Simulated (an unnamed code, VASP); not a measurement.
# SnS2 in two plane-wave programs

One calculation is typed for both programs; each brings its own data sets. How far apart do they land? The cell is taken from a series of runs on this material, whose earlier steps may have relaxed, scaled, displaced or heated it; both programs get it as it stands.

Program: the unnamed code. Level of theory: plane waves, with VASP 6.6.1 beside it; PBE. Results are calculated unless marked as measured.

## Step 1: Set-up

The cell holds 3 atoms: 1 Sn and 2 S. Cell: a = 3.615 Å, b = 3.588 Å, c = 30.000 Å, α = 90.0°, β = 90.0°, γ = 120.2°. Vacuum lies along c.

## Step 2: unnamed code: zone-centre phonons, PBE, pair 1

The unnamed code runs on its PAW soft_1 files.

Second derivatives magnify differences that forces hide, and they need a tight electronic threshold.

Contents of input.yaml:

```yaml
crystal:
  lattice:
    - [3.6146835412, 0.0, 0.0]
    - [-1.8073417706, 3.0991036956, 0.0]
    - [0.0, 0.0, 30.0]
  atoms:
    - { symbol: Sn, position: [0.333016909, 0.666033818, 0.3333333333] }
    - { symbol: S, position: [0.6668248788, 0.3336497577, 0.3872517153] }
    - { symbol: S, position: [0.6668248788, 0.3336497577, 0.2794149514] }
  periodic: [true, true, false]
kpoints:
  mp_grid: { grid: [9, 9, 1] }
hamiltonian:
  xc: pbe
  pseudopotentials: { kind: paw, paw: { folder: soft_1 } }
scf:
  occupations: { method: fixed }
output:
  eigenvalues: true
phonons:
  method: dfpt
```

Run with:

```console
$ dft run input.yaml --threads 4 --pin off --max-ram 16384MiB --backend cpu --events-out ev --progress --plain --runs-dir out
```

Numbers of over 12 decimals in the logs are rounded to 6 here.

Log:

```text
zone centre: on kpoints.mp_grid the ground state, and the responses unless they are solved on pairs of k-points, stand on 25 of the mesh's 81 k-points, reduced under 2 symmetry operations, with k and −k counted as one. Each operation leaves every solved displacement unchanged or reverses it
Engine: dft, aarch64-unknown-linux-gnu
Pseudopotentials: kind: paw
Pseudopotential: Sn, paw, valence charge 14, recommended cutoff 420 eV (normal), soft_1/Sn.paw
Pseudopotential: S, paw, valence charge 6, recommended cutoff 420 eV (normal), soft_1/S.paw
Functional definition: PBE
  parameter kappa = 0.804
  parameter beta = 0.066725
  exchange = pbe_x(kappa = kappa, mu = beta*pi^2/3)
  correlation = pbe_c(beta = beta)
Crystal: 3 atoms, lattice volume = 336.068 Å³
Basis set: ecut = 420 eV, 6497 PW (Γ), exchange–correlation on 60×60×432 points (8 copies of the dense FFT grid, shifted against one another)
Bands: 17, of which v1, the nominal top of the filled ones, is band 13 counted from 1 (12 counted from 0)
Symmetry: 4 space group operations
k-points: 25 of 81 (irreducible under 2 space group operations, time reversal used)
Non-local potential: Sn, projectors of the file, l = 0: 2, l = 1: 2, l = 2: 2, l = 3: 1
Non-local potential: S, projectors of the file, l = 0: 2, l = 1: 2, l = 2: 1
PAW form: soft (Blöchl's): semilocal exchange-correlation on the pseudo side does not see the compensation charge
PAW one-centre angular grid: Sn, 590 points (default); XC on 64 Gauss nodes
PAW one-centre angular grid: S, 110 points (default); XC on 64 Gauss nodes
Initial density: superposition of atomic densities (neutral atoms: chi_scale 0, normalization atom)
Initial wavefunctions: pseudopotential atomic-orbital guess
Functional: x = pbe(κ = 0.804, μ = 0.219515), c = pbe(β = 0.066725)
SCF iter   1: F=—  HF=-7829.341996 eV  |F-HF|=—  |Δ(HF+E_count)|=         —  Δρ=1.87e-2  dr2=2.23e0  ethr=3.10e-3  ⟨swp⟩=8.5  Hψ=2741  notcnv=0  defer=48
preconditioner: auto → none  [insulator: Δε(μ)=1.330 eV  Ē_g=15.169 eV  n_scr=16 (ndim 8)  ℏωp=10.3 eV  f_vac=0.758  ε∞_Penn≈1.5]
SCF iter   2: F=—  HF=-7828.888337 eV  |F-HF|=—  |Δ(HF+E_count)|=   4.54e-1  Δρ=9.97e-3  dr2=8.24e-1  ethr=3.10e-3  ⟨swp⟩=5.0  Hψ=1481  notcnv=0  defer=49
SCF iter   3: F=—  HF=-7828.706190 eV  |F-HF|=—  |Δ(HF+E_count)|=   1.82e-1  Δρ=4.78e-3  dr2=8.38e-2  ethr=3.10e-3  ⟨swp⟩=4.1  Hψ=917  notcnv=0  defer=50
SCF iter   4: F=—  HF=-7828.697446 eV  |F-HF|=—  |Δ(HF+E_count)|=   8.74e-3  Δρ=1.90e-3  dr2=8.04e-3  ethr=3.22e-4  ⟨swp⟩=3.8  Hψ=962  notcnv=0  defer=50
SCF iter   5: F=—  HF=-7828.697430 eV  |F-HF|=—  |Δ(HF+E_count)|=   1.65e-5  Δρ=3.27e-4  dr2=2.44e-4  ethr=3.09e-5  ⟨swp⟩=3.7  Hψ=795  notcnv=0  defer=50
SCF iter   6: F=—  HF=-7828.697510 eV  |F-HF|=—  |Δ(HF+E_count)|=   8.05e-5  Δρ=6.29e-5  dr2=7.65e-6  ethr=9.37e-7  ⟨swp⟩=2.8  Hψ=911  notcnv=0  defer=50
SCF iter   7: F=—  HF=-7828.697517 eV  |F-HF|=—  |Δ(HF+E_count)|=   6.81e-6  Δρ=1.16e-5  dr2=6.28e-7  ethr=2.94e-8  ⟨swp⟩=3.3  Hψ=984  notcnv=0  defer=50
SCF iter   8: F=—  HF=-7828.697564 eV  |F-HF|=—  |Δ(HF+E_count)|=   4.69e-5  Δρ=2.21e-6  dr2=1.44e-8  ethr=2.41e-9  ⟨swp⟩=3.2  Hψ=948  notcnv=0  defer=50
SCF iter   9: F=—  HF=-7828.697564 eV  |F-HF|=—  |Δ(HF+E_count)|=   2.81e-9  Δρ=5.55e-7  dr2=7.62e-10  ethr=5.54e-11  ⟨swp⟩=4.1  Hψ=1111  notcnv=0  defer=50
SCF iter  10: F=-7828.697564 eV  HF=-7828.697564 eV  |F-HF|=1.64e-11  |Δ(HF+E_count)|=  4.73e-11  Δρ=8.79e-8  dr2=2.00e-11  ethr=1.00e-12  ⟨swp⟩=22.4  Hψ=5669  notcnv=0
SCF 1 converged in 10 iterations: F = -7828.697564 eV  dr2 = 2.00e-11
  greatest PAW one-centre occupation: 0.993 electrons in one spin orbital (limit 2), on the Sn atom at site 0 (counted from 0), in its partial waves of l = 2
DFPT response loops at Γ: preconditioner auto → none (the input reference at scf.mixing.eps_inf says where Resta's filter doesn't serve); β = 0.50; Broyden in place of MSR1
SCF converged after 10 iterations
Free energy (F): -7828.697564 eV
Harris-Foulkes:  -7828.697564 eV  (|F-HF|=1.64e-11)
Internal energy: -7828.697564 eV  (E = F + TS)
E sigma→0 (E₀):  -7828.697564 eV
Fermi energy:    -6.361804 eV
--- Per-component energies (eV) ---
  E_band       = -461.441954
  E_kinetic    = 377.660922
  E_local      = -34613.714412  (includes V_loc(G=0)·N_el)
  E_nonlocal   = 214.262429
  E_hartree    = 17074.677532
  E_xc         = -301.511120
  E_vxc        = -242.939283  (∫ρ·V_xc dr)
  E_paw        = -5588.752070  (= ΣΔE_a)
  E_vpaw       = -346.067050  (= ΣTr[D̂ρ^β])
  E_aug_tail   = 0.000296  (compensation charges beyond the density's cutoff)
  E_ewald      = 15008.678859
  E_smearing   = -0.000000  (= −TS)
  E_closure    = 0.000000  (closes the sum)
  Σ components = -7828.697564   (vs F -7828.697564, Δ=0.00e0)
--- Band table (eV; the first three rows and the last of 25) ---
  k-point 0: bands = [... 9 lower, -7.1757, -7.1157, -6.4113, -6.3618, -5.2510, -1.7607 (-1.7607°), -1.3565, -1.2507]
  k-point 1: bands = [... 9 lower, -7.8537, -7.4080, -6.9442, -6.4990, -4.6669, -1.8489, -1.1977, -1.1027]
  k-point 2: bands = [... 9 lower, -8.4610, -7.9101, -7.3151, -6.7064, -4.5070, -2.6190, -0.7223, -0.6758]
  k-point 24: bands = [... 9 lower, -9.6798, -9.6763, -7.7290, -6.8402, -4.5895, -2.7891, -0.7484, -0.0412]
  ° read free of the cell's end (the report's vacuum.weakly_bound_levels)
--- Phonons (Γ-DFPT): 6 representative perturbations + reference, on 25 of 81 k-points (Σ response iterations 26) ---
  k mesh reduced under 2 symmetry operations, with k and −k counted as one. Each operation leaves every solved displacement unchanged or reverses it
  ASR residual: 9.201e-5 → 0.000e0 eV/Å²; symmetrization residual: 5.086e-6 eV/Å²
  ASR residual per site (eV/Å²): 6.31e-5 9.20e-5 9.20e-5
  Γ frequencies (cm⁻¹): -118.00 -113.41 0.00 0.00 0.00 185.98 188.52 338.93 351.29
  non-analytic LO–TO correction: not included (Born effective charges unavailable; polar crystals: no LO–TO splitting at Γ)
```

It took 35 s on 4 threads of Arm Neoverse V1, shared host; peak memory 1.1 GiB.

The column dr2 measures how far the density is from self-consistency, as an energy; F and HF (Harris–Foulkes) agree once it is small.

## Step 3: VASP: zone-centre phonons, PBE, pair 1

The same cell, functional and mesh now go to VASP, with its own data sets.

Lines of VASP's logs that name or quote its potential files are left out.

Contents of INCAR:

```
SYSTEM = SnS2
PREC = Accurate
ENCUT = 500
EDIFF = 1E-08
NELM = 120
ISMEAR = 0
SIGMA = 0.01
LREAL = .FALSE.
ALGO = Normal
GGA = PE
NBANDS = 19
LORBIT = 11
LWAVE = .FALSE.
LCHARG = .FALSE.
ISIF = 2
LDIPOL = .TRUE.
IDIPOL = 3
DIPOL = 0.5 0.5 0.333
LVHAR = .TRUE.
IBRION = 8
LASPH = .TRUE.
GGA_COMPAT = .FALSE.
EFERMI = MIDGAP
NELMDL = -8
KPAR = 2
```

Contents of POSCAR:

```
SnS2
1.0
    3.6146835412      0.0000000000      0.0000000000
   -1.8073417706      3.0991036956      0.0000000000
    0.0000000000      0.0000000000     30.0000000000
Sn S
1 2
Direct
    0.3330169090      0.6660338180      0.3333333333
    0.6668248788      0.3336497577      0.3872517153
    0.6668248788      0.3336497577      0.2794149514
```

Contents of KPOINTS:

```
Automatic mesh
0
Gamma
9 9 1
0 0 0
```

The projector-augmented-wave data sets are Sn_d and S (PBE family, release 64).

Run with:

```console
$ mpirun -np 2 vasp_std
```

Log:

```text
[banner, memory and clock lines left out]
running    2 mpi-ranks, on    1 nodes
 distrk:  each k-point on    1 cores,    2 groups
 distr:  one band on    1 cores,    1 groups

 POSCAR found type information on POSCAR SnS
 POSCAR found :  2 types and       3 ions
 LDA part: xc-table for (Slater+PW92), standard interpolation
 POSCAR, INCAR and KPOINTS ok, starting setup
 FFT: planning ... GRIDC
 FFT: planning ... GRID_SOFT
 FFT: planning ... GRID
 WAVECAR not read
 entering main loop
       N       E                     dE             d eps       ncg     rms          rms(c)
DAV:   1     0.181684456369E+03    0.18168E+03   -0.10663E+04  1142   0.102E+03
DAV:   2     0.109070027908E+02   -0.17078E+03   -0.16601E+03  1243   0.222E+02
DAV:   3    -0.122112253647E+02   -0.23118E+02   -0.23036E+02  1178   0.935E+01
DAV:   4    -0.129784646643E+02   -0.76724E+00   -0.76627E+00  1392   0.201E+01
DAV:   5    -0.129916690553E+02   -0.13204E-01   -0.13202E-01  1440   0.265E+00
DAV:   6    -0.129919153763E+02   -0.24632E-03   -0.24632E-03  1395   0.296E-01
DAV:   7    -0.129919210173E+02   -0.56409E-05   -0.56409E-05  1481   0.422E-02
DAV:   8    -0.129919211294E+02   -0.11219E-06   -0.11217E-06  1403   0.564E-03    0.805E+00
DAV:   9    -0.123858802557E+02    0.60604E+00   -0.14662E+00  1459   0.120E+01    0.594E+00
DAV:  10    -0.123614712385E+02    0.24409E-01   -0.46436E-01  1152   0.409E+00    0.925E-01
DAV:  11    -0.123523133048E+02    0.91579E-02   -0.66314E-02  1321   0.230E+00    0.668E-01
DAV:  12    -0.123525659975E+02   -0.25269E-03   -0.44657E-03  1074   0.442E-01    0.170E-01
DAV:  13    -0.123526081524E+02   -0.42155E-04   -0.64392E-04  1447   0.218E-01    0.110E-01
DAV:  14    -0.123526915847E+02   -0.83432E-04   -0.14874E-04  1129   0.738E-02    0.337E-02
[...]
DAV:  21    -0.123527629436E+02   -0.43162E-05   -0.94227E-08  1004   0.902E-04    0.148E-03
DAV:  22    -0.123527635678E+02   -0.62425E-06   -0.17400E-08  1086   0.660E-04    0.163E-04
DAV:  23    -0.123527639298E+02   -0.36194E-06   -0.35990E-09   984   0.321E-04    0.280E-04
DAV:  24    -0.123527640977E+02   -0.16795E-06   -0.13512E-09   997   0.145E-04    0.150E-04
DAV:  25    -0.123527643087E+02   -0.21099E-06   -0.30711E-09   846   0.158E-04    0.487E-05
DAV:  26    -0.123527643830E+02   -0.74267E-07   -0.60759E-10  1004   0.829E-05    0.100E-04
DAV:  27    -0.123527644179E+02   -0.34905E-07   -0.27143E-12   869   0.656E-05    0.243E-05
DAV:  28    -0.123527644196E+02   -0.17067E-08    0.27472E-10   824   0.277E-05
   1 F= -.12352764E+02 E0= -.12352764E+02  d E =0.000000E+00
 Linear response reoptimize wavefunctions to high precision
DAV:   1    -0.123527644200E+02   -0.41973E-09    0.27298E-10   863   0.215E-05
DAV:   2    -0.123527644200E+02   -0.23647E-10    0.26957E-10   692   0.844E-06
 Linear response DOF=           6
 Linear response progress:
  Degree of freedom:   1/  6
       N       E                     dE             d eps       ncg     rms          rms(c)
RMM:   1    -0.206075943507E+00   -0.20608E+00    0.97936E-01  1829   0.146E+01
RMM:   2    -0.211235021114E+00   -0.51591E-02   -0.16366E-02  2757   0.101E+00    0.909E-02
RMM:   3    -0.211079391837E+00    0.15563E-03   -0.14695E-03  2937   0.262E-01    0.504E-02
RMM:   4    -0.210721504220E+00    0.35789E-03   -0.14156E-04  3039   0.929E-02    0.215E-02
RMM:   5    -0.210576500521E+00    0.14500E-03   -0.26329E-05  3038   0.370E-02    0.555E-03
RMM:   6    -0.210577916715E+00   -0.14162E-05   -0.35605E-06  3328   0.147E-02    0.221E-03
RMM:   7    -0.210585811982E+00   -0.78953E-05   -0.83159E-07  3305   0.582E-03    0.387E-04
RMM:   8    -0.210589079397E+00   -0.32674E-05   -0.77908E-08  3471   0.254E-03    0.775E-05
RMM:   9    -0.210589580382E+00   -0.50098E-06   -0.29411E-08  3345   0.105E-03    0.532E-05
RMM:  10    -0.210589609859E+00   -0.29477E-07   -0.97874E-09  3519   0.495E-04    0.139E-05
RMM:  11    -0.210589605097E+00    0.47613E-08    0.19695E-08  3463   0.218E-04    0.896E-06
 first order change of Fermi-energy   0.10125E-03
 force on displaced ion       1 direction 1 :  -5.242  -0.002   0.000
 Linear response progress:
  Degree of freedom:   2/  6
       N       E                     dE             d eps       ncg     rms          rms(c)
RMM:   1    -0.205877303857E+00   -0.20588E+00    0.98722E-01  1113   0.146E+01
RMM:   2    -0.211044299774E+00   -0.51670E-02   -0.16372E-02  1682   0.102E+00    0.909E-02
RMM:   3    -0.210904851326E+00    0.13945E-03   -0.14387E-03  1792   0.258E-01    0.502E-02
RMM:   4    -0.210546424389E+00    0.35843E-03   -0.13824E-04  1839   0.902E-02    0.214E-02
RMM:   5    -0.210401767531E+00    0.14466E-03   -0.25684E-05  1851   0.365E-02    0.542E-03
RMM:   6    -0.210404513948E+00   -0.27464E-05   -0.33036E-06  2039   0.142E-02    0.236E-03
RMM:   7    -0.210413068654E+00   -0.85547E-05   -0.65095E-07  1989   0.588E-03    0.351E-04
RMM:   8    -0.210415072412E+00   -0.20038E-05   -0.56059E-08  2064   0.240E-03    0.138E-04
RMM:   9    -0.210416179104E+00   -0.11067E-05   -0.67337E-08  2037   0.103E-03    0.803E-05
RMM:  10    -0.210416232274E+00   -0.53170E-07   -0.75288E-08  2100   0.471E-04    0.175E-05
RMM:  11    -0.210416148190E+00    0.84084E-07   -0.47553E-08  2123   0.217E-04    0.167E-05
RMM:  12    -0.210416164597E+00   -0.16407E-07   -0.22343E-08  2128   0.106E-04    0.936E-06
[...]
RMM:  15    -0.230608178030E+00    0.14284E-05   -0.44201E-07  1958   0.866E-04    0.158E-04
RMM:  16    -0.230606386465E+00    0.17916E-05    0.49100E-07  2012   0.304E-04    0.890E-05
RMM:  17    -0.230604376430E+00    0.20100E-05   -0.18333E-07  1963   0.274E-04    0.564E-05
RMM:  18    -0.230603594303E+00    0.78213E-06   -0.88710E-08  2034   0.990E-05    0.898E-05
RMM:  19    -0.230602895935E+00    0.69837E-06   -0.20277E-09  1896   0.977E-05    0.420E-05
RMM:  20    -0.230602822800E+00    0.73135E-07   -0.58814E-09  1962   0.431E-05    0.150E-05
RMM:  21    -0.230602776406E+00    0.46394E-07    0.39659E-08  1903   0.262E-05    0.129E-05
RMM:  22    -0.230602763828E+00    0.12579E-07    0.14750E-08  1827   0.151E-05    0.761E-06
RMM:  23    -0.230602780968E+00   -0.17140E-07    0.12311E-08  1879   0.850E-06    0.373E-06
RMM:  24    -0.230602790685E+00   -0.97177E-08    0.43634E-09  1852   0.311E-06    0.369E-06
 first order change of Fermi-energy   0.13446E+00
 force on displaced ion       1 direction 3 :  -0.000  -0.001 -10.814
 Linear response progress:
  Degree of freedom:   4/  6
       N       E                     dE             d eps       ncg     rms          rms(c)
RMM:   1    -0.100760411865E+00   -0.10076E+00    0.65323E-03  3575   0.179E+00
RMM:   2    -0.100018527430E+00    0.74188E-03   -0.39515E-03  2743   0.403E-01    0.124E-01
RMM:   3    -0.100457148108E+00   -0.43862E-03   -0.36521E-04  3012   0.124E-01    0.585E-02
RMM:   4    -0.100895490111E+00   -0.43834E-03   -0.93422E-05  3028   0.566E-02    0.140E-02
RMM:   5    -0.100967781805E+00   -0.72292E-04   -0.84779E-06  3205   0.183E-02    0.655E-03
RMM:   6    -0.100951729117E+00    0.16053E-04   -0.10236E-06  3154   0.565E-03    0.312E-03
RMM:   7    -0.100967883483E+00   -0.16154E-04   -0.42724E-07  3132   0.255E-03    0.504E-04
RMM:   8    -0.100966390383E+00    0.14931E-05   -0.57239E-07  3378   0.736E-04    0.161E-04
RMM:   9    -0.100965716956E+00    0.67343E-06    0.32825E-08  3206   0.241E-04    0.326E-05
RMM:  10    -0.100966013183E+00   -0.29623E-06    0.83388E-08  3492   0.897E-05    0.209E-05
RMM:  11    -0.100966110413E+00   -0.97230E-07    0.27859E-07  3403   0.328E-05    0.144E-05
RMM:  12    -0.100966123421E+00   -0.13007E-07    0.11384E-07  3239   0.157E-05    0.502E-06
RMM:  13    -0.100966129578E+00   -0.61575E-08    0.12012E-08  3366   0.525E-06    0.972E-07
 first order change of Fermi-energy  -0.23419E-03
 force on displaced ion       2 direction 1 :  -0.465  -0.003   0.002
 Linear response progress:
  Degree of freedom:   5/  6
       N       E                     dE             d eps       ncg     rms          rms(c)
RMM:   1    -0.100721535066E+00   -0.10072E+00    0.46847E-03  2166   0.179E+00
RMM:   2    -0.998260269858E-01    0.89551E-03   -0.40509E-03  1683   0.406E-01    0.123E-01
RMM:   3    -0.100264206652E+00   -0.43818E-03   -0.34811E-04  1830   0.122E-01    0.584E-02
RMM:   4    -0.100706795274E+00   -0.44259E-03   -0.92363E-05  1854   0.559E-02    0.137E-02
RMM:   5    -0.100775222898E+00   -0.68428E-04   -0.81033E-06  1962   0.176E-02    0.633E-03
RMM:   6    -0.100760636608E+00    0.14586E-04   -0.80100E-07  1930   0.524E-03    0.297E-03
RMM:   7    -0.100774245799E+00   -0.13609E-04   -0.15131E-07  1920   0.226E-03    0.758E-04
RMM:   8    -0.100775818693E+00   -0.15729E-05   -0.17688E-08  1980   0.734E-04    0.214E-04
RMM:   9    -0.100775116210E+00    0.70248E-06   -0.80815E-08  1991   0.214E-04    0.714E-05
RMM:  10    -0.100775260904E+00   -0.14469E-06   -0.12027E-07  1967   0.114E-04    0.170E-05
RMM:  11    -0.100775323740E+00   -0.62836E-07   -0.44893E-08  2173   0.393E-05    0.125E-05
RMM:  12    -0.100775334972E+00   -0.11232E-07    0.91438E-08  1964   0.166E-05    0.502E-06
RMM:  13    -0.100775350607E+00   -0.15635E-07    0.42579E-08  2168   0.649E-06    0.108E-06
RMM:  14    -0.100775356684E+00   -0.60767E-08   -0.13050E-08  1733   0.333E-06    0.481E-07
 first order change of Fermi-energy   0.85202E-01
 force on displaced ion       2 direction 2 :  -0.000  -0.560  -0.061
 Linear response progress:
  Degree of freedom:   6/  6
       N       E                     dE             d eps       ncg     rms          rms(c)
RMM:   1    -0.168025478969E+00   -0.16803E+00   -0.10352E-01  2278   0.218E+00
RMM:   2    -0.136352531959E+00    0.31673E-01   -0.15947E-02  1967   0.671E-01    0.262E-01
RMM:   3    -0.134371218203E+00    0.19813E-02   -0.54940E-03  1788   0.280E-01    0.153E-01
RMM:   4    -0.133815997422E+00    0.55522E-03   -0.68742E-04  1825   0.126E-01    0.546E-02
RMM:   5    -0.133943559982E+00   -0.12756E-03   -0.81359E-05  1982   0.464E-02    0.274E-02
RMM:   6    -0.134116410649E+00   -0.17285E-03   -0.18772E-05  1896   0.206E-02    0.919E-03
RMM:   7    -0.134214087980E+00   -0.97677E-04   -0.42080E-06  1930   0.896E-03    0.334E-03
RMM:   8    -0.134279281936E+00   -0.65194E-04   -0.16732E-06  1843   0.476E-03    0.161E-03
RMM:   9    -0.134312707909E+00   -0.33426E-04   -0.43619E-07  1880   0.256E-03    0.103E-03
RMM:  10    -0.134349366149E+00   -0.36658E-04    0.13089E-07  1886   0.288E-03    0.637E-04
RMM:  11    -0.134354496347E+00   -0.51302E-05   -0.25319E-06  2014   0.946E-04    0.271E-04
RMM:  12    -0.134358851833E+00   -0.43555E-05   -0.24293E-06  1987   0.105E-03    0.142E-04
RMM:  13    -0.134358935385E+00   -0.83552E-07   -0.51959E-07  1936   0.487E-04    0.873E-05
RMM:  14    -0.134357477579E+00    0.14578E-05    0.65154E-07  1927   0.414E-04    0.562E-05
RMM:  15    -0.134356485883E+00    0.99170E-06   -0.49572E-07  1981   0.161E-04    0.301E-05
RMM:  16    -0.134355495826E+00    0.99006E-06    0.15845E-07  1889   0.123E-04    0.152E-05
RMM:  17    -0.134354994147E+00    0.50168E-06    0.19863E-08  1925   0.694E-05    0.892E-06
RMM:  18    -0.134354780331E+00    0.21382E-06    0.39429E-08  1804   0.475E-05    0.319E-06
RMM:  19    -0.134354810185E+00   -0.29854E-07    0.58949E-08  1993   0.191E-05    0.270E-06
RMM:  20    -0.134354856775E+00   -0.46590E-07    0.18054E-08  1728   0.145E-05    0.130E-06
RMM:  21    -0.134354923208E+00   -0.66433E-07    0.28144E-09  1823   0.756E-06    0.102E-06
RMM:  22    -0.134354991459E+00   -0.68252E-07    0.12541E-08  1779   0.544E-06    0.589E-07
RMM:  23    -0.134355050073E+00   -0.58613E-07    0.79248E-09  1758   0.470E-06    0.302E-07
RMM:  24    -0.134355058783E+00   -0.87104E-08    0.64969E-09  1463   0.210E-06    0.166E-07
 first order change of Fermi-energy   0.23921E+00
 force on displaced ion       2 direction 3 :  -0.000  -0.074 -13.151
 Linear response finished
```

## Correction: the dipole correction in a response run

The input of VASP's phonon run in step 3 combines linear response (IBRION = 8) with the dipole correction (LDIPOL). VASP doesn't warn of that, but in this version the combination can spoil the modes that move atoms along the normal. The modes show it: a free slab can be moved in any direction at no cost, so three of them must be zero, yet only two lie within 10 cm⁻¹ of zero.

The rerun leaves the dipole correction out. Changes to INCAR:

```diff
-LDIPOL = .TRUE.
-IDIPOL = 3
-DIPOL = 0.5 0.5 0.333
-LVHAR = .TRUE.
-KPAR = 2
+KPAR = 8
```

KPAR shares the k points among the ranks. The runs of the test:

| run | LDIPOL |
| --- | --- |
| first run | on |
| rerun | off |
| finite displacements | on |

The modes in cm⁻¹, with imaginary ones negative and each column sorted, so that a row need not be the same vibration throughout:

| no. | first run | rerun | finite displacements | unnamed code, unchanged |
| --- | --- | --- | --- | --- |
| 1 | -119.8 | -119.8 | -120.1 | -118.0 |
| 2 | -115.5 | -115.5 | -115.8 | -113.4 |
| 3 | -55.4 | -0.2 | -0.1 | 0.0 |
| 4 | -0.1 | -0.1 | -0.1 | 0.0 |
| 5 | 0.0 | 0.0 | 0.0 | 0.0 |
| 6 | 185.0 | 185.0 | 185.0 | 186.0 |
| 7 | 187.6 | 187.6 | 187.5 | 188.5 |
| 8 | 351.2 | 338.9 | 339.6 | 338.9 |
| 9 | 357.2 | 351.0 | 351.0 | 351.3 |

Finite displacements (IBRION = 6) are an independent check, and do work with the dipole correction. Row by row, the rerun and that check differ by at most 0.8 cm⁻¹. Differences are taken before rounding. The first run was on 2 MPI ranks of Intel Xeon Platinum 8259CL at 2.50GHz (Skylake/Cascade Lake), shared host. The new runs used another build of VASP 6.6.1, on 8 MPI ranks of AMD EPYC (Zen 3) in a virtual machine, shared host.

Row by row, the first run and the rerun differ most at no. 3 (-55.4 against -0.2 cm⁻¹) and no. 8 (351.2 against 338.9 cm⁻¹). Row by row, the rerun and the unnamed code differ by at most 2.1 cm⁻¹. These values supersede the first ones. Other numbers and conclusions above still rest on the first settings, and may be off too.

(Part 1 of 3 ends here.)

[Lines on the potential files, build, host, timing and source positions are cut from VASP's logs without a mark.]

[Logs are printed without paths, hosts, clocks, repeated set-up lines and the standing remarks that a program may print on its own settings, such as how far it seeks lower states.]

[Hosts, paths, dates, database ids (printed as entryN), source tags and the programs' standing remarks are cut or masked in the printed files.]

[VASP runs that did not converge can be left out without a line of their own.]
